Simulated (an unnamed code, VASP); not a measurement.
# Cross-check of W2C between VASP and the unnamed code, part 2 of 2

Wanted: the spread between two codes on one cell, functional and k mesh. The cell is taken from a series of runs on this material, whose earlier steps may have relaxed, scaled, displaced or heated it; both programs get it as it stands.

VASP 6.6.1 and the unnamed code.

So far: The starting structure; VASP: zone-centre phonons, PBE.

## Step 3: unnamed code: zone-centre phonons, PBE

Level of this step: the unnamed code beside VASP: Kohn-Sham DFT, plane waves, PBE (unnamed code).

The unnamed code runs on its PAW soft_1 files.

The same cell, functional, mesh and smearing now go to the unnamed code, which takes its cutoff from its data sets.

File input.yaml:

```yaml
crystal:
  lattice:
    - [2.787710474, 0.0, 0.0]
    - [-1.393855237, 2.4888949369, 0.0]
    - [0.0, 0.0, 28.6]
  atoms:
    - { symbol: C, position: [0.0, 0.0, 0.3496503497] }
    - { symbol: W, position: [0.3282051381, 0.6564102762, 0.396906563] }
    - { symbol: W, position: [0.6717948619, 0.3435897238, 0.3023941364] }
  periodic: [true, true, false]
kpoints:
  mp_grid: { grid: [18, 18, 1] }
hamiltonian:
  xc: pbe
  pseudopotentials: { kind: paw, paw: { folder: soft_1 } }
scf:
  occupations: { method: methfessel_paxton, width: 0.2 }
output:
  eigenvalues: true
phonons:
  method: dfpt
```

Run with:

```bash
dft run input.yaml --threads 4 --pin off --max-ram 16384MiB --backend cpu --events-out ev --progress --plain --runs-dir out
```

Numbers of over 12 decimals in the logs are rounded to 6 here.

Output:

```text
Warning: crystal.symmetry: narrowed to the stabiliser of the run's FFT grids — unitary ops 4 → 2. A phonons.method: dfpt run fills in the rows of the dynamical matrix that it does not solve by its symmetry operations, which is exact only for operations that map its FFT grids onto themselves: filled in by any other, the frequencies could depend on the order in which like atoms are typed, or, by more than the grids' own error, on where the crystal sits among the grids' points. Excluded: 2 operations. The run can therefore solve more perturbations, solve them on more k-points, or both, and cost more. [rest of the remark cut]
Engine: dft, aarch64-unknown-linux-gnu
Pseudopotentials: kind: paw
Pseudopotential: C, paw, valence charge 4, recommended cutoff 420 eV (normal), soft_1/C.paw
Pseudopotential: W, paw, valence charge 14, recommended cutoff 420 eV (normal), soft_1/W.paw
Functional definition: PBE
  parameter kappa = 0.804
  parameter beta = 0.066725
  exchange = pbe_x(kappa = kappa, mu = beta*pi^2/3)
  correlation = pbe_c(beta = beta)
Crystal: 3 atoms, lattice volume = 198.436 Å³
Basis set: ecut = 420 eV, 3907 PW (Γ), exchange–correlation on 40×40×384 points (8 copies of the dense FFT grid, shifted against one another)
Bands: 20, of which v1, the nominal top of the filled ones, is band 16 counted from 1 (15 counted from 0)
Symmetry: 4 space group operations
k-points: 91 of 324 (irreducible under 2 space group operations, time reversal used)
Non-local potential: C, projectors of the file, l = 0: 2, l = 1: 2, l = 2: 1
Non-local potential: W, projectors of the file, l = 0: 3, l = 1: 2, l = 2: 2, l = 3: 1
PAW form: soft (Blöchl's): semilocal exchange-correlation on the pseudo side does not see the compensation charge
PAW one-centre angular grid: C, 110 points (default); XC on 64 Gauss nodes
PAW one-centre angular grid: W, 590 points (default); XC on 64 Gauss nodes
Initial density: superposition of atomic densities (neutral atoms: chi_scale 0, normalization atom)
Initial wavefunctions: pseudopotential atomic-orbital guess
Functional: x = pbe(κ = 0.804, μ = 0.219515), c = pbe(β = 0.066725)
SCF iter   1: F=—  HF=-21022.439416 eV  |F-HF|=—  |Δ(HF+E_count)|=         —  Δρ=5.52e-2  dr2=1.36e1  ethr=3.10e-3  ⟨swp⟩=12.0  Hψ=33437  notcnv=0
automatic band count: the SCF goes on with 24 bands, as 20 were too few: they end inside the smearing window of the response
preconditioner: auto → LDOS  [metal: Δε(μ)=0.035 eV  Ē_g=9.524 eV  σ=0.200 eV  W_gap=0.15  n_scr=18 (ndim 8)  ℏωp=10.5 eV  f_vac=0.734  D(μ)=1.28/eV (n_scr^D=8)  β→1.0]
SCF iter   2: F=—  HF=-21026.147216 eV  |F-HF|=—  |Δ(HF+E_count)|=    3.71e0  S|Δr|=    0.00e0  Δρ=8.14e-2  dr2=3.55e1  ethr=3.10e-3  ⟨swp⟩=5.5  Hψ=7643  notcnv=0  defer=228  recentre
SCF iter   3: F=—  HF=-21019.798558 eV  |F-HF|=—  |Δ(HF+E_count)|=    6.35e0  S|Δr|=    0.00e0  Δρ=1.18e-2  dr2=7.82e-1  ethr=3.10e-3  ⟨swp⟩=5.1  Hψ=7713  notcnv=0  defer=182
SCF iter   4: F=—  HF=-21019.668673 eV  |F-HF|=—  |Δ(HF+E_count)|=   1.30e-1  S|Δr|=    0.00e0  Δρ=2.59e-3  dr2=1.06e-2  ethr=2.44e-3  ⟨swp⟩=3.0  Hψ=4353  notcnv=0  defer=245
SCF iter   5: F=—  HF=-21019.673122 eV  |F-HF|=—  |Δ(HF+E_count)|=   4.45e-3  S|Δr|=    0.00e0  Δρ=8.73e-4  dr2=1.62e-3  ethr=3.32e-5  ⟨swp⟩=3.9  Hψ=5206  notcnv=0  defer=239
SCF iter   6: F=—  HF=-21019.672922 eV  |F-HF|=—  |Δ(HF+E_count)|=   2.00e-4  S|Δr|=    0.00e0  Δρ=3.05e-4  dr2=1.18e-4  ethr=5.08e-6  ⟨swp⟩=4.2  Hψ=4598  notcnv=0  defer=239
SCF iter   7: F=—  HF=-21019.673009 eV  |F-HF|=—  |Δ(HF+E_count)|=   8.74e-5  S|Δr|=    0.00e0  Δρ=1.05e-4  dr2=2.11e-5  ethr=3.69e-7  ⟨swp⟩=3.5  Hψ=4490  notcnv=0  defer=239
SCF iter   8: F=—  HF=-21019.673007 eV  |F-HF|=—  |Δ(HF+E_count)|=   2.08e-6  S|Δr|=    0.00e0  Δρ=1.70e-5  dr2=4.50e-7  ethr=6.58e-8  ⟨swp⟩=3.4  Hψ=4227  notcnv=0  defer=239
SCF iter   9: F=—  HF=-21019.673131 eV  |F-HF|=—  |Δ(HF+E_count)|=   1.24e-4  S|Δr|=    0.00e0  Δρ=3.85e-6  dr2=2.09e-8  ethr=1.41e-9  ⟨swp⟩=4.0  Hψ=4840  notcnv=0  defer=239
SCF iter  10: F=—  HF=-21019.673131 eV  |F-HF|=—  |Δ(HF+E_count)|=   3.35e-8  S|Δr|=    0.00e0  Δρ=6.20e-7  dr2=5.47e-10  ethr=6.53e-11  ⟨swp⟩=4.4  Hψ=4906  notcnv=0  defer=239
SCF iter  11: F=—  HF=-21019.673131 eV  |F-HF|=—  |Δ(HF+E_count)|=   4.92e-9  S|Δr|=    0.00e0  Δρ=1.33e-7  dr2=4.46e-11  ethr=1.71e-12  ⟨swp⟩=4.2  Hψ=4912  notcnv=0  defer=239
SCF iter  12: F=-21019.673131 eV  HF=-21019.673131 eV  |F-HF|=2.91e-11  |Δ(HF+E_count)|=  1.38e-10  S|Δr|=    0.00e0  Δρ=2.18e-8  dr2=1.24e-12  ethr=1.00e-12  ⟨swp⟩=25.9  Hψ=22743  notcnv=0
SCF 1 converged in 12 iterations: F = -21019.673131 eV  dr2 = 1.24e-12
  greatest PAW one-centre occupation: 0.999 electrons in one spin orbital (limit 2), on the W atom at site 2 (counted from 0), in its partial waves of l = 0
DFPT response loops at Γ: preconditioner auto → none (partly filled bands, converged f_vac=0.741); β = 0.50; Broyden in place of MSR1
SCF converged after 12 iterations
Stability not checked: this state was not tested for a lower state beside it, because cold or Methfessel-Paxton smearing, or corrected tetrahedra, fill the levels in a way that the test cannot read (fill_not_monotonic; see scf.lower_state_search)
Free energy (F): -21019.673131 eV
Harris-Foulkes:  -21019.673131 eV  (|F-HF|=2.91e-11)
Internal energy: -21019.673531 eV  (E = F + TS)
E sigma→0 (E₀):  -21019.673231 eV
Entropy (-TS):   0.000400 eV (0.133 meV/atom)
Fermi energy:    -5.134968 eV
--- Per-component energies (eV) ---
  E_band       = -996.913190
  E_kinetic    = 930.587014
  E_local      = -75982.673544  (includes V_loc(G=0)·N_el)
  E_nonlocal   = -26.805718
  E_hartree    = 37466.547167
  E_xc         = -581.126644
  E_vxc        = -518.935738  (∫ρ·V_xc dr)
  E_paw        = -17255.499941  (= ΣΔE_a)
  E_vpaw       = -332.179920  (= ΣTr[D̂ρ^β])
  E_aug_tail   = 0.000310  (compensation charges beyond the density's cutoff)
  E_ewald      = 34429.297825
  E_smearing   = 0.000400  (= −TS)
  E_closure    = 0.000000  (closes the sum)
  Σ components = -21019.673131   (vs F -21019.673131, Δ=0.00e0)
--- Band table (eV; the first three rows and the last of 91) ---
  k-point 0: bands = [... 12 lower, -8.6005, -6.2955, -6.2279, -6.1300, -5.5882, -3.9114, -3.7230, -3.5922, ... 4 higher]
  k-point 1: bands = [... 12 lower, -8.5806, -6.4562, -6.2913, -6.0791, -5.4829, -4.2011, -3.9028, -3.7679, ... 4 higher]
  k-point 2: bands = [... 12 lower, -8.5378, -6.8495, -6.5178, -5.9758, -5.1721, -4.5144, -3.9577, -3.8807, ... 4 higher]
  k-point 90: bands = [... 12 lower, -7.6797, -6.8551, -6.5614, -5.8593, -4.3080, -3.3181, -2.1921, -0.6512, ... 4 higher]
--- Phonons (Γ-DFPT): 9 representative perturbations + reference, on 91 of 324 k-points (Σ response iterations 45) ---
  ASR residual: 2.319e-5 → 0.000e0 eV/Å²; symmetrization residual: 1.244e-5 eV/Å²
  The last average, over the group as it would stand without the narrowing to the FFT grids, took up to 1.242e-6 eV/Å² of the zone centre's force constants
  ASR residual per site (eV/Å²): 2.32e-5 2.04e-5 2.07e-5
  Γ frequencies (cm⁻¹): 0.00 0.00 0.00 98.59 103.98 173.70 574.28 575.45 726.73
  non-analytic LO–TO correction: not included (Born effective charges unavailable; polar crystals: no LO–TO splitting at Γ)
```

Run time: 98 s. Hardware: 4 threads of Arm Neoverse V2, shared host; peak memory 1.4 GiB.

## Step 4: Differences

Known differences besides the potentials themselves: the unnamed code cuts the interaction across the vacuum, VASP repeats the sheet with a dipole correction (LDIPOL); the data sets hold 32 valence electrons in the unnamed code (on its PAW soft_1 files) and 16 in VASP; the cutoff is 420 eV in the unnamed code and 600 eV in VASP. Total energies have different zeros and are not compared.

Compared:

```
                              quantity  unnamed  VASP  difference
frequency 1 of the sorted lists (cm⁻¹)     0.0  -52.7       +52.7
```

That frequency is where the two lists differ most. Here are all the zone-centre modes by rising frequency (cm⁻¹; imaginary ones negative). Three are rigid translations and should lie at zero:

```csv
program,modes
unnamed code,"0.0, 0.0, 0.0, 98.6, 104.0, 173.7, 574.3, 575.5, 726.7"
VASP,"-52.7, 0.0, 0.0, 100.4, 105.7, 175.7, 585.6, 585.8, 681.0"
```

Not compared: the zone-centre modes one by one (VASP has an acoustic mode far from zero). Where the cell holds vacuum, a pressure given here is an average over it and none of the material.

## Step 5: Results

| Item | Value |
| --- | --- |
| difference in frequency 1 of the sorted lists (zone-centre phonons, PBE) | 53 cm⁻¹ |

**Reading.** The difference in frequency 1 of the sorted lists is 53 cm⁻¹ (zone-centre phonons, PBE). The data sets hold unlike numbers of valence electrons (32 in the unnamed code and 16 in VASP), so part of the differences may come from the potentials. What causes the difference of the zone-centre phonons, PBE pair stays open here. Such differences can come from data sets, numerical settings and the points named under the comparisons, not from the functional's error against experiment.

## A fault in the set-up: the dipole correction in a response run

The run discussed here is shown in an earlier part, not in this one.

The input of VASP's phonon run of W2C at PBE combines linear response (IBRION = 8) with the dipole correction (LDIPOL). VASP doesn't warn of that, but in this version the combination can spoil the modes that move atoms along the normal. The modes show it: a free slab can be moved in any direction at no cost, so three of them must be zero, yet only two lie within 10 cm⁻¹ of zero.

The rerun leaves the dipole correction out. Changes to INCAR:

```diff
-LDIPOL = .TRUE.
-IDIPOL = 3
-DIPOL = 0.5 0.5 0.35
-LVHAR = .TRUE.
-KPAR = 2
+KPAR = 4
```

KPAR shares the k points among the ranks. The runs side by side:

| run | LDIPOL |
| --- | --- |
| first run | on |
| rerun | off |
| finite displacements | on |

The modes in cm⁻¹, with imaginary ones negative and each column sorted, so that a row need not be the same vibration throughout:

| no. | first run | rerun | finite displacements | unnamed code, unchanged |
| --- | --- | --- | --- | --- |
| 1 | -52.7 | -0.1 | 0.0 | 0.0 |
| 2 | 0.0 | 0.0 | 0.0 | 0.0 |
| 3 | 0.0 | 0.0 | 0.0 | 0.0 |
| 4 | 100.4 | 100.4 | 100.5 | 98.6 |
| 5 | 105.7 | 105.7 | 105.6 | 104.0 |
| 6 | 175.7 | 175.8 | 175.8 | 173.7 |
| 7 | 585.6 | 585.6 | 585.6 | 574.3 |
| 8 | 585.8 | 585.9 | 585.8 | 575.5 |
| 9 | 681.0 | 741.8 | 741.8 | 726.7 |

Finite displacements (IBRION = 6) are an independent check, and do work with the dipole correction. Row by row, the rerun and that check differ by at most 0.2 cm⁻¹. Differences are taken before rounding. The first run was on 2 MPI ranks of Intel Xeon Platinum 8559C (Emerald Rapids), shared host. The new runs used another build of VASP 6.6.1, on 4 MPI ranks of AMD EPYC (Zen 3) in a virtual machine, shared host.

Row by row, the first run and the rerun differ most at no. 1 (-52.7 against -0.1 cm⁻¹) and no. 9 (681.0 against 741.8 cm⁻¹). Row by row, the rerun and the unnamed code differ most at no. 9 (741.8 against 726.7 cm⁻¹). These values supersede the first ones. Other numbers and conclusions above still rest on the first settings, and may be off too.

[Lines on the potential files, build, host, timing and source positions are cut from VASP's logs without a mark.]

[Logs are printed without paths, hosts, clocks, repeated set-up lines and the standing remarks that a program may print on its own settings, such as how far it seeks lower states.]

[Hosts, paths, dates, database ids (printed as entryN), source tags and the programs' standing remarks are cut or masked in the printed files.]

[VASP runs that did not converge can be left out without a line of their own.]
